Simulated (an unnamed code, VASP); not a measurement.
# Cross-check of GeSe2 between VASP and the unnamed code, part 2 of 2

Aim: how closely do two programs agree when they are given the same cell, functional and k mesh? The cell is taken from a series of runs on this material, whose earlier steps may have relaxed, scaled, displaced or heated it; both programs get it as it stands.

VASP 6.6.1 and the unnamed code.

So far: Starting point; the unnamed code: zone-centre phonons, PBE.

## Step 3: VASP: zone-centre phonons, PBE

Level of this step: PBE; plane waves and PAW (Ge_d, Se) (VASP).

The same cell, functional, mesh and smearing now go to VASP, with its own data sets.

Lines of VASP's logs that name or quote its potential files are left out.

The input, INCAR:

```
SYSTEM = GeSe2
PREC = Accurate
ENCUT = 500
EDIFF = 1E-08
NELM = 120
ISMEAR = 1
SIGMA = 0.2
LREAL = .FALSE.
ALGO = Normal
GGA = PE
NBANDS = 19
LORBIT = 11
LWAVE = .FALSE.
LCHARG = .FALSE.
ISIF = 2
LDIPOL = .TRUE.
IDIPOL = 3
DIPOL = 0.5 0.5 0.328
LVHAR = .TRUE.
IBRION = 8
LASPH = .TRUE.
GGA_COMPAT = .FALSE.
NELMDL = -8
KPAR = 2
```

The input, POSCAR:

```
GeSe2
1.0
    3.5341328992      0.0000000000      0.0000000000
   -1.7670664496      2.9688294050      0.0000000000
    0.0000000000      0.0000000000     30.4600000000
Ge Se
1 2
Direct
    0.3324347157      0.6648694315      0.3282994091
    0.6671159755      0.3342319510      0.3840908640
    0.6671159755      0.3342319510      0.2725079542
```

The input, KPOINTS:

```
Automatic mesh
0
Gamma
15 15 1
0 0 0
```

The projector-augmented-wave data sets are Ge_d and Se (PBE family, release 64).

The run is started by

```console
mpirun -np 2 vasp_std
```

Numbers of over 12 decimals in the logs are rounded to 6 here.

The program printed:

```text
[banner, memory and clock lines left out]
running    2 mpi-ranks, on    1 nodes
 distrk:  each k-point on    1 cores,    2 groups
 distr:  one band on    1 cores,    1 groups

 POSCAR found type information on POSCAR GeSe
 POSCAR found :  2 types and       3 ions
 LDA part: xc-table for (Slater+PW92), standard interpolation
 POSCAR, INCAR and KPOINTS ok, starting setup
 FFT: planning ... GRIDC
 FFT: planning ... GRID_SOFT
 FFT: planning ... GRID
 WAVECAR not read
 entering main loop
       N       E                     dE             d eps       ncg     rms          rms(c)
DAV:   1     0.183859994781E+03    0.18386E+03   -0.10841E+04  2734   0.121E+03
DAV:   2     0.131355022349E+02   -0.17072E+03   -0.16557E+03  3248   0.236E+02
DAV:   3    -0.103332444774E+02   -0.23469E+02   -0.23347E+02  3246   0.106E+02
DAV:   4    -0.111123051275E+02   -0.77906E+00   -0.77736E+00  3344   0.244E+01
DAV:   5    -0.111457202499E+02   -0.33415E-01   -0.33412E-01  3653   0.467E+00
DAV:   6    -0.111460419753E+02   -0.32173E-03   -0.32172E-03  3353   0.415E-01
DAV:   7    -0.111460650903E+02   -0.23115E-04   -0.23115E-04  3782   0.105E-01
DAV:   8    -0.111460654574E+02   -0.36712E-06   -0.36728E-06  3436   0.110E-02    0.441E+00
DAV:   9    -0.110260346109E+02    0.12003E+00   -0.24709E-01  3595   0.534E+00    0.272E+00
DAV:  10    -0.110057944274E+02    0.20240E-01   -0.11905E-01  2723   0.180E+00    0.273E-01
DAV:  11    -0.110055149657E+02    0.27946E-03   -0.10182E-02  2735   0.827E-01    0.183E-01
DAV:  12    -0.110053992454E+02    0.11572E-03   -0.67132E-04  3174   0.172E-01    0.788E-02
DAV:  13    -0.110053943891E+02    0.48563E-05   -0.26639E-04  3135   0.970E-02    0.258E-02
DAV:  14    -0.110054120330E+02   -0.17644E-04   -0.56132E-05  2943   0.464E-02    0.140E-02
[...]
DAV:  20    -0.110056305996E+02   -0.75863E-05   -0.14201E-07  2604   0.112E-03    0.754E-04
DAV:  21    -0.110056330014E+02   -0.24018E-05   -0.30156E-08  2709   0.719E-04    0.184E-04
DAV:  22    -0.110056342716E+02   -0.12702E-05   -0.34191E-08  2532   0.528E-04    0.161E-04
DAV:  23    -0.110056349053E+02   -0.63370E-06   -0.38656E-09  2487   0.325E-04    0.106E-04
DAV:  24    -0.110056355635E+02   -0.65818E-06   -0.85350E-09  2180   0.265E-04    0.566E-05
DAV:  25    -0.110056356357E+02   -0.72215E-07    0.13513E-09  2706   0.107E-04    0.425E-05
DAV:  26    -0.110056357094E+02   -0.73644E-07    0.13071E-09  2379   0.849E-05    0.133E-05
DAV:  27    -0.110056357169E+02   -0.75615E-08    0.16546E-09  2200   0.443E-05
   1 F= -.11005636E+02 E0= -.11006626E+02  d E =0.296950E-02
 Linear response reoptimize wavefunctions to high precision
DAV:   1    -0.110056357246E+02   -0.76298E-08    0.16497E-09  2337   0.337E-05
DAV:   2    -0.110056357246E+02   -0.30923E-10    0.16725E-09  1949   0.192E-05
DAV:   3    -0.110056357246E+02    0.25466E-10    0.16749E-09  1613   0.138E-05
 Linear response DOF=           6
 Linear response progress:
  Degree of freedom:   1/  6
       N       E                     dE             d eps       ncg     rms          rms(c)
RMM:   1    -0.183241356094E+00   -0.18324E+00    0.66942E+00  4865   0.541E+01
RMM:   2    -0.189139500385E+00   -0.58981E-02   -0.98797E-03  7957   0.733E-01    0.512E-02
RMM:   3    -0.189086775138E+00    0.52725E-04   -0.58481E-04  8349   0.214E-01    0.314E-02
[... 4 lines left out ...]
RMM:   8    -0.188858214082E+00    0.13479E-07   -0.47309E-07  9221   0.223E-03    0.338E-05
RMM:   9    -0.188858553656E+00   -0.33957E-06   -0.43388E-07  9573   0.946E-04    0.218E-05
RMM:  10    -0.188858579269E+00   -0.25613E-07   -0.27493E-07  9432   0.461E-04    0.819E-06
RMM:  11    -0.188858662074E+00   -0.82805E-07   -0.23343E-07  9725   0.228E-04    0.379E-06
RMM:  12    -0.188858704681E+00   -0.42607E-07   -0.12537E-07  9719   0.124E-04    0.113E-06
RMM:  13    -0.188858716574E+00   -0.11893E-07   -0.86651E-08  9416   0.698E-05    0.697E-07
RMM:  14    -0.188858730134E+00   -0.13560E-07   -0.57839E-08  9156   0.421E-05    0.335E-07
RMM:  15    -0.188858726717E+00    0.34172E-08   -0.41325E-08  6492   0.265E-05    0.563E-07
 first order change of Fermi-energy   0.50773E-04
 force on displaced ion       1 direction 1 :  -3.135   0.002   0.000
 Linear response progress:
  Degree of freedom:   2/  6
       N       E                     dE             d eps       ncg     rms          rms(c)
RMM:   1    -0.182840353004E+00   -0.18284E+00    0.67799E+00  2754   0.544E+01
RMM:   2    -0.188723469431E+00   -0.58831E-02   -0.97794E-03  4505   0.732E-01    0.513E-02
RMM:   3    -0.188674887161E+00    0.48582E-04   -0.58219E-04  4731   0.212E-01    0.314E-02
RMM:   4    -0.188428834764E+00    0.24605E-03   -0.72320E-05  4881   0.891E-02    0.320E-03
RMM:   5    -0.188429727612E+00   -0.89285E-06   -0.11950E-05  5312   0.342E-02    0.159E-03
RMM:   6    -0.188438413163E+00   -0.86856E-05   -0.16723E-06  5284   0.131E-02    0.499E-04
RMM:   7    -0.188441701518E+00   -0.32884E-05   -0.29830E-07  5283   0.491E-03    0.211E-04
[...]
RMM:   8    -0.207577171328E+00   -0.15788E-04   -0.74607E-05  5260   0.299E-02    0.829E-03
RMM:   9    -0.207574497853E+00    0.26735E-05   -0.24720E-05  5234   0.153E-02    0.434E-03
RMM:  10    -0.207588522225E+00   -0.14024E-04   -0.53772E-06  5023   0.896E-03    0.287E-03
RMM:  11    -0.207606660389E+00   -0.18138E-04    0.21705E-06  5261   0.501E-03    0.100E-03
RMM:  12    -0.207623678340E+00   -0.17018E-04   -0.81655E-07  4913   0.439E-03    0.877E-04
RMM:  13    -0.207623373609E+00    0.30473E-06    0.21302E-06  5423   0.232E-03    0.566E-04
RMM:  14    -0.207622943477E+00    0.43013E-06    0.23937E-06  5392   0.109E-03    0.527E-04
[...]
RMM:  18    -0.207616933911E+00    0.75788E-06    0.44414E-07  5410   0.187E-04    0.333E-05
RMM:  19    -0.207616870692E+00    0.63219E-07    0.26666E-07  5165   0.905E-05    0.296E-05
RMM:  20    -0.207616683236E+00    0.18746E-06    0.14393E-07  5459   0.650E-05    0.761E-06
RMM:  21    -0.207616625166E+00    0.58071E-07    0.73058E-08  5450   0.359E-05    0.582E-06
RMM:  22    -0.207616640945E+00   -0.15779E-07    0.43051E-08  5321   0.216E-05    0.258E-06
RMM:  23    -0.207616659103E+00   -0.18158E-07    0.22678E-08  5278   0.124E-05    0.165E-06
RMM:  24    -0.207616704553E+00   -0.45450E-07    0.18428E-08  5054   0.105E-05    0.946E-07
RMM:  25    -0.207616713622E+00   -0.90695E-08    0.99142E-09  3936   0.585E-06    0.696E-07
 first order change of Fermi-energy   0.46583E+00
 force on displaced ion       1 direction 3 :   0.000  -0.050   5.420
 Linear response progress:
  Degree of freedom:   4/  6
       N       E                     dE             d eps       ncg     rms          rms(c)
RMM:   1    -0.739748549114E-01   -0.73975E-01    0.44674E-02  9563   0.128E+00
RMM:   2    -0.737159655845E-01    0.25889E-03   -0.37740E-03  7493   0.327E-01    0.804E-02
RMM:   3    -0.739440308653E-01   -0.22807E-03   -0.15158E-04  7841   0.722E-02    0.433E-02
RMM:   4    -0.742369570776E-01   -0.29293E-03   -0.41178E-05  8543   0.396E-02    0.593E-03
RMM:   5    -0.742448734666E-01   -0.79164E-05   -0.19273E-06  8840   0.846E-03    0.215E-03
RMM:   6    -0.742404226809E-01    0.44508E-05   -0.14434E-07  8797   0.247E-03    0.954E-04
RMM:   7    -0.742416843589E-01   -0.12617E-05   -0.14813E-07  8806   0.911E-04    0.656E-04
RMM:   8    -0.742449807746E-01   -0.32964E-05   -0.29628E-08  8786   0.573E-04    0.122E-04
RMM:   9    -0.742456917519E-01   -0.71098E-06   -0.10693E-07  9181   0.170E-04    0.424E-05
RMM:  10    -0.742455705420E-01    0.12121E-06   -0.19284E-08  8910   0.710E-05    0.825E-06
RMM:  11    -0.742456236840E-01   -0.53142E-07   -0.37391E-08  9452   0.215E-05    0.453E-06
RMM:  12    -0.742456630260E-01   -0.39342E-07   -0.18861E-09  8857   0.934E-06    0.878E-07
RMM:  13    -0.742456652576E-01   -0.22317E-08   -0.11922E-09  7291   0.226E-06    0.358E-07
 first order change of Fermi-energy  -0.37632E-04
 force on displaced ion       2 direction 1 :   0.033   0.006   0.000
 Linear response progress:
  Degree of freedom:   5/  6
       N       E                     dE             d eps       ncg     rms          rms(c)
RMM:   1    -0.732876876220E-01   -0.73288E-01    0.41823E-02  5418   0.128E+00
RMM:   2    -0.728993918385E-01    0.38830E-03   -0.38129E-03  4258   0.330E-01    0.789E-02
RMM:   3    -0.731305492704E-01   -0.23116E-03   -0.14328E-04  4424   0.724E-02    0.427E-02
RMM:   4    -0.734195609122E-01   -0.28901E-03   -0.43204E-05  4911   0.394E-02    0.114E-02
RMM:   5    -0.734239744532E-01   -0.44135E-05   -0.46641E-06  4881   0.103E-02    0.475E-03
RMM:   6    -0.734244321636E-01   -0.45771E-06   -0.44596E-07  4904   0.506E-03    0.128E-03
RMM:   7    -0.734233160681E-01    0.11161E-05   -0.62494E-08  5108   0.144E-03    0.457E-04
RMM:   8    -0.734279206428E-01   -0.46046E-05   -0.27268E-08  4925   0.653E-04    0.636E-05
RMM:   9    -0.734279970624E-01   -0.76420E-07   -0.99611E-09  5077   0.164E-04    0.304E-05
RMM:  10    -0.734279676155E-01    0.29447E-07   -0.40030E-09  5004   0.792E-05    0.957E-06
RMM:  11    -0.734280027104E-01   -0.35095E-07    0.16605E-08  5157   0.234E-05    0.549E-06
RMM:  12    -0.734280536235E-01   -0.50913E-07    0.10809E-08  5082   0.223E-05    0.276E-06
RMM:  13    -0.734280608062E-01   -0.71827E-08    0.25596E-08  5131   0.909E-06    0.216E-06
 first order change of Fermi-energy  -0.24072E-02
 force on displaced ion       2 direction 2 :   0.000  -0.143  -0.107
 Linear response progress:
  Degree of freedom:   6/  6
       N       E                     dE             d eps       ncg     rms          rms(c)
RMM:   1    -0.147855374828E+00   -0.14786E+00   -0.28616E-02  5570   0.180E+00
RMM:   2    -0.122680566771E+00    0.25175E-01   -0.15519E-02  4880   0.603E-01    0.330E-01
RMM:   3    -0.131006518231E+00   -0.83260E-02   -0.19974E-02  4930   0.444E-01    0.502E-01
[... 13 lines left out ...]
RMM:  17    -0.114641769677E+00    0.50559E-06    0.53973E-08  5204   0.488E-05    0.504E-06
RMM:  18    -0.114641519813E+00    0.24986E-06    0.24740E-08  5137   0.303E-05    0.223E-06
RMM:  19    -0.114641509964E+00    0.98496E-08   -0.18773E-08  5084   0.144E-05    0.126E-06
 first order change of Fermi-energy  -0.36750E+00
 force on displaced ion       2 direction 3 :  -0.000  -0.109  -7.805
 Linear response finished
```

Hardware: 2 MPI ranks of Intel Xeon Platinum 8259CL at 2.50GHz (Skylake/Cascade Lake), shared host.

OUTCAR, selected parts (step 3):

```text
ion  position               nearest neighbor table
   1  0.332  0.665  0.328-   3 2.61   2 2.61   3 2.64   2 2.64   3 2.64   2 2.64
   2  0.667  0.334  0.384-   1 2.61   1 2.64   1 2.64
   3  0.667  0.334  0.273-   1 2.61   1 2.64   1 2.64

  LATTYP: Found a base centered orthorhombic cell.
 ALAT       =     3.5341328992
 B/A-ratio  =     1.6800892834
 C/A-ratio  =     8.6188043486

 Subroutine GETGRP returns: Found  4 space group operations
 (whereof  2 operations were pure point group operations)

The static configuration has the point symmetry C_1h.
 The point group associated with its full space group is C_2v.

 Found     64 irreducible k-points:

   k-points           NKPTS =     64   k-points in BZ     NKDIM =     64   number of bands    NBANDS=     19

   dimension x,y,z NGX =    28 NGY =   28 NGZ =  224
   dimension x,y,z NGXF=    56 NGYF=   56 NGZF=  448

   ENCUT  =  500.0 eV  36.75 Ry    6.06 a.u.   6.44  6.30 55.54*2*pi/ulx,y,z

   NELECT =      26.0000    total number of electrons

 k-points in reciprocal lattice and weights: Automatic mesh
   0.00000000  0.00000000  0.00000000       0.004
   0.06666667 -0.00000000  0.00000000       0.018
   0.13333333  0.00000000  0.00000000       0.018
   0.20000000  0.00000000  0.00000000       0.018
   0.26666667  0.00000000  0.00000000       0.018
   0.33333333  0.00000000  0.00000000       0.018
   0.40000000 -0.00000000  0.00000000       0.018
   0.46666667 -0.00000000  0.00000000       0.018
   0.00000000  0.06666667  0.00000000       0.009
[...]
0.00000000  0.46666667  0.00000000       0.009
   0.06666667  0.46666667  0.00000000       0.009

 dipolmoment           0.000000      0.000000     -0.000000 electrons x Angstroem

 average (electrostatic) potential at core
       1 -83.0146       2 -61.6467       3 -61.6467

  Total        0.4262186      1.3388975      0.0387298      0.0000000      0.0000000      0.0000000
  in kB        2.1367068      6.7121230      0.1941594      0.0000000      0.0000000      0.0000000
  external PRESSURE =       3.0143297 kB  Pullay stress =       0.0000000 kB

  energy-cutoff  :      500.00
  volume of cell :      319.59
      direct lattice vectors                 reciprocal lattice vectors
     3.534132899  0.000000000  0.000000000     0.282954837  0.168416548  0.000000000
    -1.767066450  2.968829405  0.000000000     0.000000000  0.336833096  0.000000000
     0.000000000  0.000000000 30.460000000     0.000000000  0.000000000  0.032829941

 POSITION                                       TOTAL-FORCE (eV/Angst)
 -----------------------------------------------------------------------------------
     -0.00000      1.97388     10.00000        -0.000000      0.000863      0.000000
      1.76707      0.99228     11.69941         0.000000     -0.000432      0.016202
      1.76707      0.99228      8.30059         0.000000     -0.000432     -0.016202
 -----------------------------------------------------------------------------------
    total drift:                               -0.000001      0.002251     -0.000148

 Eigenvectors and eigenvalues of the dynamical matrix
 ----------------------------------------------------

   1 f  =    5.187636 THz    32.594876 2PiTHz  173.040898 cm-1    21.454327 meV
             X         Y         Z           dx          dy          dz
     -0.000000  1.973884 10.000000    -0.000000   -0.059167   -0.000000
      1.767066  0.992278 11.699408     0.000000    0.028236    0.705303
      1.767066  0.992278  8.300592     0.000000    0.028236   -0.705303

   2 f  =    4.865275 THz    30.569427 2PiTHz  162.288118 cm-1    20.121153 meV
             X         Y         Z           dx          dy          dz
     -0.000000  1.973884 10.000000     0.000000    0.000000    0.224123
      1.767066  0.992278 11.699408    -0.000000   -0.010169   -0.689044
      1.767066  0.992278  8.300592    -0.000000    0.010169   -0.689044

   3 f  =    4.199489 THz    26.386169 2PiTHz  140.079884 cm-1    17.367684 meV
             X         Y         Z           dx          dy          dz
     -0.000000  1.973884 10.000000    -0.000000    0.825040   -0.000000
      1.767066  0.992278 11.699408     0.000000   -0.396367    0.050474
      1.767066  0.992278  8.300592     0.000000   -0.396367   -0.050474

   4 f  =    3.947139 THz    24.800607 2PiTHz  131.662389 cm-1    16.324048 meV
             X         Y         Z           dx          dy          dz
     -0.000000  1.973884 10.000000     0.823000    0.000000   -0.000000
      1.767066  0.992278 11.699408    -0.401666   -0.000000    0.000000
      1.767066  0.992278  8.300592    -0.401666   -0.000000    0.000000

   5 f/i=    0.003929 THz     0.024688 2PiTHz    0.131064 cm-1     0.016250 meV
             X         Y         Z           dx          dy          dz
     -0.000000  1.973884 10.000000     0.000000   -0.561968    0.000000
      1.767066  0.992278 11.699408     0.000000   -0.584890   -0.000156
      1.767066  0.992278  8.300592     0.000000   -0.584890    0.000156

   6 f/i=    0.032619 THz     0.204950 2PiTHz    1.088044 cm-1     0.134900 meV
             X         Y         Z           dx          dy          dz
     -0.000000  1.973884 10.000000     0.568042    0.000000   -0.000000
      1.767066  0.992278 11.699408     0.581949    0.000000    0.000000
      1.767066  0.992278  8.300592     0.581949    0.000000   -0.000000

   7 f/i=    2.166347 THz    13.611561 2PiTHz   72.261566 cm-1     8.959288 meV
             X         Y         Z           dx          dy          dz
     -0.000000  1.973884 10.000000     0.000000    0.000000   -0.022742
      1.767066  0.992278 11.699408     0.000000    0.706783   -0.014130
      1.767066  0.992278  8.300592    -0.000000   -0.706783   -0.014130

   8 f/i=    2.287168 THz    14.370701 2PiTHz   76.291716 cm-1     9.458963 meV
             X         Y         Z           dx          dy          dz
     -0.000000  1.973884 10.000000     0.000000    0.000000    0.000000
      1.767066  0.992278 11.699408     0.707107   -0.000000    0.000000
      1.767066  0.992278  8.300592    -0.707107    0.000000    0.000000

   9 f/i=    4.524121 THz    28.425888 2PiTHz  150.908416 cm-1    18.710251 meV
             X         Y         Z           dx          dy          dz
     -0.000000  1.973884 10.000000    -0.000000    0.000000   -0.974296
      1.767066  0.992278 11.699408     0.000000   -0.018837   -0.158175
      1.767066  0.992278  8.300592    -0.000000    0.018837   -0.158175

 ELASTIC MODULI CONTR FROM IONIC RELAXATION (kBar)
 Direction    XX          YY          ZZ          XY          YZ          ZX
 --------------------------------------------------------------------------------
 XX         -91.5577   -107.2282   -205.7711     -0.0000      0.0000     -0.0000
 YY        -107.2282   -131.4865   -245.2053     -0.0000     -0.0000     -0.0000
 ZZ        -205.7711   -245.2053   -465.4690     -0.0000      0.0000     -0.0000
 XY          -0.0000     -0.0000     -0.0000     -0.8001     -0.0000      0.0000
 YZ           0.0000     -0.0000      0.0000     -0.0000     -0.0343     -0.0000
 ZX          -0.0000     -0.0000     -0.0000      0.0000     -0.0000     -0.0000
 --------------------------------------------------------------------------------

 vacuum level on the upper side and lower side of the slab         2.044         2.044
```

Energies printed during the response cycles are not total energies of the cell.

## Step 4: Differences

Known differences besides the potentials themselves: the unnamed code cuts the interaction across the vacuum, VASP repeats the sheet with a dipole correction (LDIPOL); the data sets hold 46 valence electrons in the unnamed code (on its PAW soft_1 files) and 26 in VASP; the cutoff is 420 eV in the unnamed code and 500 eV in VASP. Total energies have different zeros and are not compared.

The two programs side by side:

| quantity | unnamed code | VASP | difference |
| --- | --- | --- | --- |
| frequency 1 of the sorted lists (cm⁻¹) | -76.2 | -150.9 | +74.7 |

That frequency is where the two lists differ most. Here are all the zone-centre modes by rising frequency (cm⁻¹; imaginary ones negative). Three are rigid translations and should lie at zero:

| program | modes |
| --- | --- |
| unnamed code | -76.2, -72.1, 0.0, 0.0, 0.0, 132.9, 140.0, 164.3, 172.2 |
| VASP | -150.9, -76.3, -72.3, -1.1, -0.1, 131.7, 140.1, 162.3, 173.0 |

Not compared: the zone-centre modes one by one (VASP has an acoustic mode far from zero). Where the cell holds vacuum, a pressure given here is an average over it and none of the material.

## Step 5: Outcome

```json
{"difference in frequency 1 of the sorted lists (zone-centre phonons, PBE)": "75 cm⁻¹"}
```

In words: The difference in frequency 1 of the sorted lists is 75 cm⁻¹ (zone-centre phonons, PBE). The data sets hold unlike numbers of valence electrons (46 in the unnamed code and 26 in VASP), so part of the differences may come from the potentials. What causes the difference of the zone-centre phonons, PBE pair stays open here. Such differences can come from data sets, numerical settings and the points named under the comparisons, not from the functional's error against experiment.

## A fault in the set-up: the dipole correction in a response run

The input of VASP's phonon run in step 3 combines linear response (IBRION = 8) with the dipole correction (LDIPOL). VASP doesn't warn of that, but in this version the combination can spoil the modes that move atoms along the normal. The modes show it: a free slab can be moved in any direction at no cost, so three of them must be zero, yet only two lie within 10 cm⁻¹ of zero.

The rerun leaves the dipole correction out. Changes to INCAR:

```diff
-LDIPOL = .TRUE.
-IDIPOL = 3
-DIPOL = 0.5 0.5 0.328
-LVHAR = .TRUE.
-KPAR = 2
+KPAR = 8
```

KPAR shares the k points among the ranks. The runs side by side:

| run | LDIPOL |
| --- | --- |
| first run | on |
| rerun | off |
| finite displacements | on |

The modes in cm⁻¹, with imaginary ones negative and each column sorted, so that a row need not be the same vibration throughout:

| no. | first run | rerun | finite displacements | unnamed code, unchanged |
| --- | --- | --- | --- | --- |
| 1 | -150.9 | -76.3 | -76.5 | -76.2 |
| 2 | -76.3 | -72.4 | -72.4 | -72.1 |
| 3 | -72.3 | -1.1 | -0.5 | 0.0 |
| 4 | -1.1 | -0.5 | -0.3 | 0.0 |
| 5 | -0.1 | -0.1 | -0.3 | 0.0 |
| 6 | 131.7 | 131.7 | 132.5 | 132.9 |
| 7 | 140.1 | 140.1 | 139.9 | 140.0 |
| 8 | 162.3 | 164.2 | 164.8 | 164.3 |
| 9 | 173.0 | 172.8 | 172.7 | 172.2 |

Finite displacements (IBRION = 6) are an independent check, and do work with the dipole correction. Row by row, the rerun and that check differ by at most 0.9 cm⁻¹. Differences are taken before rounding. The first run was on 2 MPI ranks of Intel Xeon Platinum 8259CL at 2.50GHz (Skylake/Cascade Lake), shared host. The new runs used another build of VASP 6.6.1, on 8 MPI ranks of AMD EPYC (Zen 4) in a virtual machine, shared host.

Row by row, the first run and the rerun differ most at no. 1 (-150.9 against -76.3 cm⁻¹) and no. 3 (-72.3 against -1.1 cm⁻¹). Row by row, the rerun and the unnamed code differ by at most 1.3 cm⁻¹. The new values replace the first ones. The other numbers above are still those of the first settings.

[Lines on the potential files, build, host, timing and source positions are cut from VASP's logs without a mark.]

[Logs are printed without paths, hosts, clocks, repeated set-up lines and the standing remarks that a program may print on its own settings, such as how far it seeks lower states.]

[Hosts, paths, dates, database ids (printed as entryN), source tags and the programs' standing remarks are cut or masked in the printed files.]

[VASP runs that did not converge can be left out without a line of their own.]
